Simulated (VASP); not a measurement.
# 1T-PbI2 monolayer and its bilayer

What are the lattice, gap and band positions of 1T-PbI2 monolayer, and what does a second sheet change?

Method: r2SCAN with rVV10; plane waves and PAW (Pb, I), in VASP 6.6.1.

Report form: the programs' logs are mostly left out.

**1. The structure**

The cell holds 3 atoms: 1 Pb and 2 I. Its edges and angles: a = 4.660 Å, b = 4.660 Å, c = 22.000 Å, α = 90.0°, β = 90.0°, γ = 120.0°. Vacuum lies along c.

**2. Relaxing the monolayer**

The sheet's cell relaxes in its plane with the atoms, while the vacuum is kept.

INCAR reads:

```
SYSTEM = PbI2
PREC = Normal
ENCUT = 350
EDIFF = 1E-06
NELM = 120
ISMEAR = 0
SIGMA = 0.03
LREAL = .FALSE.
ALGO = Normal
METAGGA = R2SCAN
LUSE_VDW = .TRUE.
IVDW_NL = 2
BPARAM = 11.95
CPARAM = 0.0093
LASPH = .TRUE.
NBANDS = 15
LORBIT = 11
LWAVE = .FALSE.
LCHARG = .FALSE.
KPAR = 4
IBRION = 2
NSW = 50
ISIF = 3
EDIFFG = -0.015
POTIM = 0.4
IDIPOL = 3
LDIPOL = .TRUE.
DIPOL = 0.5 0.5 0.5
LATTICE_CONSTRAINTS = .TRUE. .TRUE. .FALSE.
```

POSCAR reads:

```
PbI2
1.0
    4.6600000000      0.0000000000      0.0000000000
   -2.3300000000      4.0356783816      0.0000000000
    0.0000000000      0.0000000000     22.0000000000
Pb I
1 2
Direct
    0.0000000000      0.0000000000      0.5000000000
    0.3333333333      0.6666666667      0.4181818182
    0.6666666667      0.3333333333      0.5818181818
```

KPOINTS reads:

```
Automatic mesh
0
Gamma
9 9 1
0 0 0
```

Potentials, in the order of the species: Pb and I (PBE family, release 64).

Command:

```
$ mpirun -np 4 vasp_std
```

Run time: 17 min. Hardware: 4 MPI ranks of Intel Xeon Platinum 8259CL at 2.50GHz (Skylake/Cascade Lake), shared host; peak memory 2 GiB.

The gap is read at the computed k points alone, so it is an upper bound if they miss the band edges. The PAW data sets were made with PBE, which is usual practice but a small mismatch for other functionals. The data set Pb keeps the semicore shell frozen, which is cheaper and a little less accurate. The run keeps the 12 symmetry operations of its start, so it cannot find a distortion of lower symmetry.

Step by step:

```tsv
step	energy less that of the first step (eV)	largest force (eV/Å)	pressure (GPa)	volume (Å³)
1	0.0000	0.0893	-0.04	413.74
2	-0.0025	0.1161	0.01	410.53
3	-0.0042	0.1619	0.11	405.09
4	-0.0063	0.1447	0.10	404.08
5	-0.0112	0.0913	0.06	401.06
6	-0.0146	0.0138	-0.02	395.04
7	-0.0146	0.0088	-0.01	395.47
```

```tsv
cell as run	before	after	change
a (Å)	4.660	4.556	-2.2 %
b (Å)	4.660	4.556	-2.2 %
```

The atoms that moved most (Å, along periodic axes as changes of fractional coordinates times the final cell, across vacuum about the mean position):

```tsv
atom	dx	dy	dz	length
I2	0.000	0.000	-0.085	0.085
I3	0.000	0.000	0.085	0.085
```

The relaxed structure:

```xyz
3
Lattice="4.5560 0.0000 0.0000 -2.2780 3.9456 0.0000 0.0000 0.0000 22.0000" Properties=species:S:1:pos:R:3
Pb    0.0000    0.0000   11.0000
I     0.0000    2.6304    9.1149
I     2.2780    1.3152   12.8851
```

Numbers from this step:

```yaml
electronic_cycles: 72
electrons: 18
free_energy_toten: -106.7591 eV
fermi_energy: -3.807 eV
metallic: no
dipole_moment: 0, 0, 0 e·Å
gap_on_the_k_mesh: 2.944 eV
least_direct_gap_on_the_k_mesh: 3.315 eV
```

The run ended after 7 ionic steps, 0.015 eV below its first step, once forces and stress met EDIFFG = -0.015.

**3. A second relaxation**

The plane waves were chosen for the start cell, so the relaxation is repeated from its end.

INCAR: that of step 2 with these lines changed.

```diff
@@ -21,3 +21,3 @@
 IBRION = 2
-NSW = 50
+NSW = 30
 ISIF = 3
```

POSCAR reads:

```
PbI2
1.0
    4.5559519000      0.0000000000      0.0000000000
   -2.2779759500      3.9455700838      0.0000000000
    0.0000000000      0.0000000000     22.0000000000
Pb I
1 2
Direct
    0.0000000000      0.0000000000      0.5000000000
    0.3333333333      0.6666666667      0.4143134341
    0.6666666667      0.3333333333      0.5856865659
```

KPOINTS is that of step 2.

Command:

```
$ mpirun -np 4 vasp_std
```

Run time: 4.9 min. Hardware: 4 MPI ranks; peak memory 2 GiB.

Little changed from the start: no atom moved by 0.005 Å and no cell edge by 0.1 %.

This step gave:

```yaml
electronic_cycles: 21
free_energy_toten: -106.7582 eV
fermi_energy: -3.869 eV
```

The start already met the threshold, so nothing moved.

**4. Potential and states of the slab**

A static run writes the electrostatic potential without exchange and correlation (LVHAR), which is flat in the vacuum and gives the level to count from. The dipole correction cancels the field that unlike faces would set up across the vacuum.

INCAR reads:

```
SYSTEM = PbI2
PREC = Normal
ENCUT = 350
EDIFF = 1E-06
NELM = 120
ISMEAR = 0
SIGMA = 0.03
LREAL = .FALSE.
ALGO = Normal
METAGGA = R2SCAN
LUSE_VDW = .TRUE.
IVDW_NL = 2
BPARAM = 11.95
CPARAM = 0.0093
LASPH = .TRUE.
NBANDS = 15
LORBIT = 11
LWAVE = .FALSE.
LCHARG = .TRUE.
IDIPOL = 3
LDIPOL = .TRUE.
DIPOL = 0.5 0.5 0.5
LVHAR = .TRUE.
LVACPOTAV = .TRUE.
NEDOS = 1500
LELF = .TRUE.
```

POSCAR is that of step 3.

KPOINTS is that of step 3.

KPOINTS_OPT reads:

```
Line mode
14
Line-mode
Reciprocal
  0.00000000   0.00000000   0.00000000 GAMMA
  0.50000000   0.00000000   0.00000000 M

  0.50000000   0.00000000   0.00000000 M
  0.33333333   0.33333333   0.00000000 K

  0.33333333   0.33333333   0.00000000 K
  0.00000000   0.00000000   0.00000000 GAMMA
```

Command:

```
$ mpirun -np 4 vasp_std
```

Elapsed: 2.9 min, on 4 MPI ranks; peak memory 0.96 GiB; 11 min of CPU time.

Numbers from this step:

| Quantity | Value |
| --- | --- |
| electronic cycles | 22 |
| Fermi energy | -3.866 eV |
| least gap on mesh and path | 2.944 eV |
| least direct gap on mesh and path | 3.294 eV |
| vacuum levels | 2.613, 2.613 eV |
| ionisation potentials of the upper and lower face | 6.617, 6.617 eV |
| electron affinities of the upper and lower face | 3.673, 3.673 eV |

The electronic bands at the labelled points (eV, zero at the valence-band top; v1 is the highest filled band, c1 the lowest empty one):

```tsv
point	v4	v3	v2	v1	c1	c2	c3	c4
Γ	-0.84	-0.61	-0.61	-0.37	2.94	3.81	3.81	6.33
0.46 of the way	-1.32	-1.03	-0.62	-0.09	3.50	4.19	4.30	6.66
M	-1.73	-0.98	-0.75	-0.62	3.65	4.43	4.59	6.07
0.54 of the way	-1.98	-1.02	-0.96	-0.26	4.15	4.27	4.70	6.66
K	-2.28	-1.02	-1.02	-0.18	4.28	4.28	4.93	7.74
0.46 of the way	-1.43	-1.06	-0.82	-0.06	3.94	4.13	4.48	6.83
Γ	-0.84	-0.61	-0.61	-0.37	2.94	3.81	3.81	6.33
```

Of the projections kept (Pb, I), the largest for each band there; the rest of the weight can lie on other orbitals:

```tsv
point	v4	v3	v2	v1	c1	c2	c3	c4
Γ	I 0.85	I 0.96	I 0.96	I 0.76	Pb 0.80	Pb 0.85	Pb 0.85	I 0.63
M	I 0.74	I 0.94	I 0.96	I 0.79	Pb 0.66	Pb 0.72	Pb 0.66	Pb 0.51
K	I 0.71	I 0.96	I 0.96	I 0.79	Pb 0.64	Pb 0.64	Pb 0.69	I 0.68
Γ	I 0.85	I 0.96	I 0.96	I 0.76	Pb 0.80	Pb 0.85	Pb 0.85	I 0.63
```

Zero at the Fermi level. Table of planar average of the electrostatic potential by height:

height (Å), planar average of the electrostatic potential (eV) and a bar from the least value:
```
        0       6.48 ##############################
        1       6.48 ##############################
        2       6.48 ##############################
        3       6.48 ##############################
        4       6.48 ##############################
        5       6.48 ##############################
        6       6.48 ##############################
        7       6.40 ##############################
        8       4.89 ###########################
        9      -7.69 
       10      -0.75 ###############
       11      -3.66 #########
       12      -0.75 ###############
       13      -7.69 
       14       4.89 ###########################
       15       6.40 ##############################
       16       6.48 ##############################
       17       6.48 ##############################
       18       6.48 ##############################
       19       6.48 ##############################
       20       6.48 ##############################
       21       6.48 ##############################
```

Density of states in the PAW spheres, an atom over height of the layer and energy from the Fermi level.

Values in states/eV, 22 rows by 3 columns, each cell a mean:
```
0.00 0.00 0.00
0.13 0.07 0.13
0.96 0.50 0.96
1.18 0.17 1.18
1.90 0.27 1.90
0.67 0.30 0.67
1.07 0.68 1.07
0.49 0.36 0.49
0.49 0.40 0.49
0.23 0.21 0.23
0.00 0.00 0.00
0.00 0.00 0.00
0.00 0.00 0.00
0.00 0.00 0.00
0.00 0.00 0.00
0.00 0.00 0.00
0.00 0.00 0.00
0.00 0.00 0.00
0.01 0.06 0.01
0.13 1.22 0.13
0.13 2.41 0.13
0.00 0.00 0.00
```
Columns: height of the layer (Å) from 9.1 to 12.9; rows upwards: energy from the Fermi level (eV) from -7.9 to 0.5.

Valence density in the ca plane at fractional y = 0.000, with atoms of Pb within 0.2 Å of it. It is the smooth field of the valence electrons, not physical close to the nuclei.

Ten even steps from '0' (0.00 e/Å³) to '9' (0.24 e/Å³), each cell a mean:
```
00000000000000000001248988984210000000000000
00000000000000000011247899874211000000000000
00000000000000000122335677654322100000000000
00000000000000001235544444444553210000000000
00000000000000001368864222246886310000000000
00000000000000002479974211247997420000000000
00000000000000001479974211247997420000000000
00000000000000001356654322345665310000000000
00000000000000000123444555544432100000000000
00000000000000000011236888864221000000000000
00000000000000000001247988974210000000000000
00000000000000000000248888885210000000000000
```
Columns run along c (16.0 Å, from fractional 0.09 to 0.82 of the cell), rows up along a (4.6 Å). Atoms in or near the plane, at fractional coordinates: Pb at (0.50, 0.00).

ELF in the ca plane at fractional y = 0.000, with atoms of Pb within 0.2 Å of it. It is the smooth field of the valence electrons, not physical close to the nuclei.

Values, 7 rows by 16 columns, each cell a mean:
```
0.01 0.00 0.00 0.00 0.00 0.01 0.03 0.20 0.92 0.96 0.39 0.04 0.01 0.00 0.00 0.00
0.00 0.00 0.00 0.00 0.00 0.07 0.31 0.31 0.54 0.65 0.30 0.35 0.13 0.01 0.00 0.00
0.00 0.00 0.00 0.00 0.02 0.28 0.69 0.71 0.26 0.17 0.63 0.73 0.40 0.05 0.00 0.00
0.01 0.00 0.00 0.00 0.03 0.35 0.76 0.79 0.32 0.18 0.74 0.79 0.49 0.07 0.00 0.00
0.01 0.00 0.00 0.00 0.02 0.22 0.62 0.62 0.26 0.24 0.53 0.67 0.33 0.04 0.00 0.00
0.01 0.01 0.00 0.00 0.00 0.04 0.18 0.21 0.70 0.81 0.27 0.20 0.06 0.00 0.00 0.00
0.00 0.00 0.00 0.00 0.00 0.00 0.01 0.23 0.94 0.97 0.44 0.02 0.00 0.00 0.00 0.00
```
Columns run along c (16.0 Å, from fractional 0.09 to 0.82 of the cell), rows up along a (4.6 Å). Atoms in or near the plane, at fractional coordinates: Pb at (0.50, 0.00).

The map of layer states is cut here 0.5 eV above the Fermi level, so it leaves out the states above that.

The vacuum level lies 6.62 eV above the highest filled level at the upper face; both faces agree, as the slab has next to no dipole.

The program warns that it found no field-free vacuum at its default tolerance, so these levels carry more doubt.

**5. The slab in a field, field -0.1**

A field across the slab, with the atoms held, gives the electronic response: the dipole changes linearly with the field, and the energy has a linear term from the slab's own dipole and a quadratic one from its polarisability.

INCAR: that of step 4 with these lines changed.

```diff
@@ -18,3 +18,4 @@
 LWAVE = .FALSE.
-LCHARG = .TRUE.
+LCHARG = .FALSE.
+KPAR = 4
 IDIPOL = 3
@@ -22,5 +23,2 @@
 DIPOL = 0.5 0.5 0.5
-LVHAR = .TRUE.
-LVACPOTAV = .TRUE.
-NEDOS = 1500
-LELF = .TRUE.
+EFIELD = -0.1
```

POSCAR is that of step 4.

KPOINTS is that of step 4.

Command:

```
$ mpirun -np 4 vasp_std
```

Run time: 6.9 min. Hardware: 4 MPI ranks; peak memory 2 GiB; 25 min of CPU time.

This step gave:

```
electronic cycles   : 28
free energy (TOTEN) : -106.7610 eV
Fermi energy        : -3.808 eV
dipole moment       : 0, 0, -0.05570 e·Å
```

VASP counts the dipole in electrons times Å, so a positive number points the physical dipole along −c. A positive EFIELD is likewise a physical field along −c.

Energy at zero smearing: -106.76103 eV.

**6. The slab in a field, field 0.1**

INCAR: that of step 5 with these lines changed.

```diff
@@ -23,2 +23,2 @@
 DIPOL = 0.5 0.5 0.5
-EFIELD = -0.1
+EFIELD = 0.1
```

POSCAR is that of step 5.

KPOINTS is that of step 5.

Command:

```
$ mpirun -np 4 vasp_std
```

Run time: 10 min. Hardware: 4 MPI ranks; peak memory 1.9 GiB; 27 min of CPU time.

Numbers from this step:

```yaml
dipole_moment: 0, 0, 0.05569 e·Å
```

Energy at zero smearing: -106.76103 eV.

**7. With spin-orbit coupling**

This step: r2SCAN with rVV10, spin-orbit coupling; plane waves and PAW (Pb, I) (VASP 6.6.1).

For heavy elements spin-orbit coupling shifts the highest filled levels.

INCAR: that of step 6 with these lines changed.

```diff
@@ -15,4 +15,7 @@
 LASPH = .TRUE.
-NBANDS = 15
-LORBIT = 11
+LNONCOLLINEAR = .TRUE.
+MAGMOM = 0 0 0 0 0 0 0 0 0
+NBANDS = 30
+GGA_COMPAT = .FALSE.
+LSORBIT = .TRUE.
 LWAVE = .FALSE.
@@ -23,2 +26 @@
 DIPOL = 0.5 0.5 0.5
-EFIELD = 0.1
```

POSCAR is that of step 6.

KPOINTS is that of step 6.

KPOINTS_OPT is that of step 4.

Command:

```
$ mpirun -np 4 vasp_ncl
```

Run time: 41 min. Hardware: 4 MPI ranks.

The run was stopped at its time limit, and its numbers are not used.

**8. A rigid stacking**

This step: r2SCAN with rVV10; plane waves and PAW (Pb, I) (VASP 6.6.1).

System of this step: bilayer of 1T-PbI2 monolayer. The cell holds 6 atoms: 2 Pb and 4 I. Cell: a = 4.556 Å, b = 4.556 Å, c = 27.640 Å, α = 90.0°, β = 90.0°, γ = 120.0°. upper sheet same orientation, shifted by (0.00, 0.00). Vacuum lies along c.

Two rigid sheets are set at a typed distance in several high-symmetry stackings, to find where to start. The upper sheet is shifted or turned in the plane and never flipped over.

INCAR: that of step 7 with these lines changed.

```diff
@@ -3,3 +3,3 @@
 ENCUT = 350
-EDIFF = 1E-06
+EDIFF = 1E-05
 NELM = 120
@@ -15,7 +15,4 @@
 LASPH = .TRUE.
-LNONCOLLINEAR = .TRUE.
-MAGMOM = 0 0 0 0 0 0 0 0 0
-NBANDS = 30
-GGA_COMPAT = .FALSE.
-LSORBIT = .TRUE.
+NBANDS = 24
+LORBIT = 11
 LWAVE = .FALSE.
```

POSCAR reads:

```
PbI2
1.0
    4.5559519000      0.0000000000      0.0000000000
   -2.2779759500      3.9455700838      0.0000000000
    0.0000000000      0.0000000000     27.6404177992
Pb I
2 4
Direct
    0.0000000000      0.0000000000      0.3757216900
    0.0000000000      0.0000000000      0.6242783100
    0.3333333300      0.6666666700      0.3075206800
    0.6666666700      0.3333333300      0.4439227000
    0.3333333300      0.6666666700      0.5560773000
    0.6666666700      0.3333333300      0.6924793200
```

KPOINTS is that of step 7.

Command:

```
$ mpirun -np 4 vasp_std
```

The job ended after 2.3 min (4 MPI ranks; peak memory 2.3 GiB).

Numbers from this step:

* electronic cycles: 12
* electrons: 36
* free energy (TOTEN): -213.6919 eV
* Fermi energy: -2.215 eV
* dipole moment: 0, 0, 0 e·Å
* gap on the k-mesh: 2.776 eV
* least direct gap on the k-mesh: 2.776 eV

Force by atom:

```tsv
atom	x (eV/Å)	y (eV/Å)	z (eV/Å)	size
Pb1	0.0000	0.0000	-0.0101	0.0101
Pb2	0.0000	0.0000	0.0101	0.0101
I3	0.0000	0.0000	-0.0129	0.0129
I4	0.0000	0.0000	-0.0848	0.0848
I5	0.0000	0.0000	0.0848	0.0848
I6	0.0000	0.0000	0.0129	0.0129
```

Energy at zero smearing: -213.69194 eV.

**9. A rigid stacking**

INCAR is that of step 8.

POSCAR reads:

```
PbI2
1.0
    4.5559519000      0.0000000000      0.0000000000
   -2.2779759500      3.9455700838      0.0000000000
    0.0000000000      0.0000000000     27.6404177992
Pb I
2 4
Direct
    0.0000000000      0.0000000000      0.3757216900
    0.3333333300      0.6666666700      0.6242783100
    0.3333333300      0.6666666700      0.3075206800
    0.6666666700      0.3333333300      0.4439227000
    0.6666666700      0.3333333300      0.5560773000
    0.0000000000      1.0000000000      0.6924793200
```

KPOINTS is that of step 8.

Command:

```
$ mpirun -np 4 vasp_std
```

It took 4 min on 4 MPI ranks; peak memory 2.3 GiB.

Energy at zero smearing: -213.05059 eV.

**10. A rigid stacking**

INCAR is that of step 9.

POSCAR reads:

```
PbI2
1.0
    4.5559519000      0.0000000000      0.0000000000
   -2.2779759500      3.9455700838      0.0000000000
    0.0000000000      0.0000000000     27.6404177992
Pb I
2 4
Direct
    0.0000000000      0.0000000000      0.3757216900
    0.6666666700      0.3333333300      0.6242783100
    0.3333333300      0.6666666700      0.3075206800
    0.6666666700      0.3333333300      0.4439227000
    1.0000000000      0.0000000000      0.5560773000
    0.3333333300      0.6666666700      0.6924793200
```

KPOINTS is that of step 9.

Command:

```
$ mpirun -np 4 vasp_std
```

Run time: 3.5 min. Hardware: 4 MPI ranks; peak memory 2.3 GiB; 14 min of CPU time.

Energy at zero smearing: -213.68427 eV.

**11. A rigid stacking**

INCAR is that of step 10.

POSCAR reads:

```
PbI2
1.0
    4.5559519000      0.0000000000      0.0000000000
   -2.2779759500      3.9455700838      0.0000000000
    0.0000000000      0.0000000000     27.6404177992
Pb I
2 4
Direct
    0.0000000000      0.0000000000      0.3757216900
    0.0000000000      0.0000000000      0.6242783100
    0.3333333300      0.6666666700      0.3075206800
    0.6666666700      0.3333333300      0.4439227000
    0.6666666700      0.3333333300      0.5560773000
    0.3333333300      0.6666666700      0.6924793200
```

KPOINTS is that of step 10.

Command:

```
$ mpirun -np 4 vasp_std
```

The job ended after 4.2 min (4 MPI ranks; peak memory 2.3 GiB).

Energy at zero smearing: -213.04191 eV.

**12. A rigid stacking**

INCAR is that of step 11.

POSCAR reads:

```
PbI2
1.0
    4.5559519000      0.0000000000      0.0000000000
   -2.2779759500      3.9455700838      0.0000000000
    0.0000000000      0.0000000000     27.6404177992
Pb I
2 4
Direct
    0.0000000000      0.0000000000      0.3757216900
    0.3333333300      0.6666666700      0.6242783100
    0.3333333300      0.6666666700      0.3075206800
    0.6666666700      0.3333333300      0.4439227000
    0.0000000000      1.0000000000      0.5560773000
    0.6666666700      0.3333333300      0.6924793200
```

KPOINTS is that of step 11.

Command:

```
$ mpirun -np 4 vasp_std
```

Elapsed: 2.4 min, on 4 MPI ranks; peak memory 2.2 GiB; 9.4 min of CPU time.

Energy at zero smearing: -213.68997 eV.

**13. Relaxing the bilayer**

The lowest stacking relaxes at the monolayer's lattice.

INCAR: that of step 12 with these lines changed.

```diff
@@ -3,3 +3,3 @@
 ENCUT = 350
-EDIFF = 1E-05
+EDIFF = 1E-07
 NELM = 120
@@ -20,2 +20,8 @@
 KPAR = 4
+IBRION = 2
+NSW = 70
+ISIF = 2
+EDIFFG = -0.004
+POTIM = 0.8
+MAXMIX = 40
 IDIPOL = 3
```

POSCAR reads:

```
PbI2
1.0
    4.5559519000      0.0000000000      0.0000000000
   -2.2779759500      3.9455700838      0.0000000000
    0.0000000000      0.0000000000     27.6404177992
Pb I
2 4
Direct
    0.0000000000      0.0000000000      0.3757216900
    0.0000000000      0.0000000000      0.6242783100
    0.3333333300      0.6666666700      0.3075206800
    0.6666666700      0.3333333300      0.4439227000
    0.3333333300      0.6666666700      0.5560773000
    0.6666666700      0.3333333300      0.6924793200
```

KPOINTS is that of step 12.

Command:

```
$ mpirun -np 4 vasp_std
```

The job ended after 41 min (4 MPI ranks; peak memory 2.3 GiB).

The steps of the relaxation:

```tsv
step	energy less that of the first step (eV)	largest force (eV/Å)
1	0.0000	0.1057
2	-0.0015	0.0706
3	-0.0027	0.0606
4	-0.0028	0.0693
5	-0.0036	0.0374
6	-0.0039	0.0613
7	-0.0049	0.0550
8	-0.0074	0.0331
9	-0.0101	0.0229
10	-0.0102	0.0338
11	-0.0109	0.0240
12	-0.0109	0.0238
13	-0.0110	0.0143
```

The atoms that moved most (Å):

```tsv
atom	dx	dy	dz	length
I5	0.000	0.000	0.114	0.114
I4	0.000	0.000	-0.114	0.114
Pb2	0.000	0.000	0.107	0.107
Pb1	0.000	0.000	-0.107	0.107
I3	0.000	0.000	-0.104	0.104
I6	0.000	0.000	0.104	0.104
```

The relaxed structure:

```xyz
6
Lattice="4.5560 0.0000 0.0000 -2.2780 3.9456 0.0000 0.0000 0.0000 27.6404" Properties=species:S:1:pos:R:3
Pb    0.0000    0.0000   10.2782
Pb    0.0000    0.0000   17.3622
I     0.0000    2.6304    8.3964
I     2.2780    1.3152   12.1560
I     0.0000    2.6304   15.4844
I     2.2780    1.3152   19.2440
```

The stop cut the electronic loop of the last step short, so that step is set aside; the step before it may be unsound too where the loop had begun to diverge.

The run met its time limit with a largest force of 0.01 eV/Å at its last finished step, short of the threshold. The session accepts it under a looser, picked bar, without proof that a minimum is near.

**Going back: the electronic cycle stopped too early**

The electronic cycle of the single point in step 8 ended like this:

```text
DAV:  10    -0.213691894086E+03    0.18136E-02   -0.22782E-02   608   0.794E-01    0.127E+00
DAV:  11    -0.213691927910E+03   -0.33824E-04   -0.33962E-03   576   0.305E-01    0.531E-01
DAV:  12    -0.213691935466E+03   -0.75555E-05   -0.81525E-05   752   0.503E-02
```

It met EDIFF = 1e-05 eV while the density's residual, rms(c) in the last column, was still 0.053. EDIFF only tests the change in energy from one step to the next, and that can pause while the density is still moving.

The rerun has a tighter EDIFF. Changes to INCAR:

```diff
-EDIFF = 1E-05
+EDIFF = 1E-09
-NELM = 120
+NELM = 300
```

The runs of the test:

| run | EDIFF (eV) | last rms(c) | gap (eV) | largest force (eV/Å) | wall time |
| --- | --- | --- | --- | --- | --- |
| first run | 1e-05 | 5.3e-02 | 2.776 | 0.085 | 2.3 min |
| the same again | 1e-05 | 5.3e-02 | 2.776 | 0.085 | 1.9 min |
| test | 1e-08 | 1.3e-06 | 2.770 | 0.106 | 5.4 min |
| rerun | 1e-09 | 1.1e-06 | 2.770 | 0.106 | 5.1 min |

The last step of the series changes these results by at most 0.001 eV and 0.001 eV/Å, which is about how well the rerun is converged in this setting. The first run was on 4 MPI ranks of Intel Xeon Platinum 8259CL at 2.50GHz (Skylake/Cascade Lake), shared host. The new runs used another build of VASP 6.6.1, on 4 MPI ranks of AMD EPYC (Zen 4) in a virtual machine, shared host.

The largest force goes from 0.085 to 0.106 eV/Å (+24.6 %). Single force components change by up to 0.025 eV/Å. These values supersede the first ones. Other numbers and conclusions above still rest on the first settings, and may be off too.

[end of part 1 of 2]

[Lines on the potential files, build, host, timing and source positions are cut from VASP's logs without a mark.]

[Logs are printed without paths, hosts, clocks, repeated set-up lines and the standing remarks that a program may print on its own settings, such as how far it seeks lower states.]

[Hosts, paths, dates, database ids (printed as entryN), source tags and the programs' standing remarks are cut or masked in the printed files.]

[Runs that stopped without an error message from VASP are left out.]

[In band tables of VASP the shares of atoms and orbitals are scaled to a sum of 1 inside the atoms' spheres.]
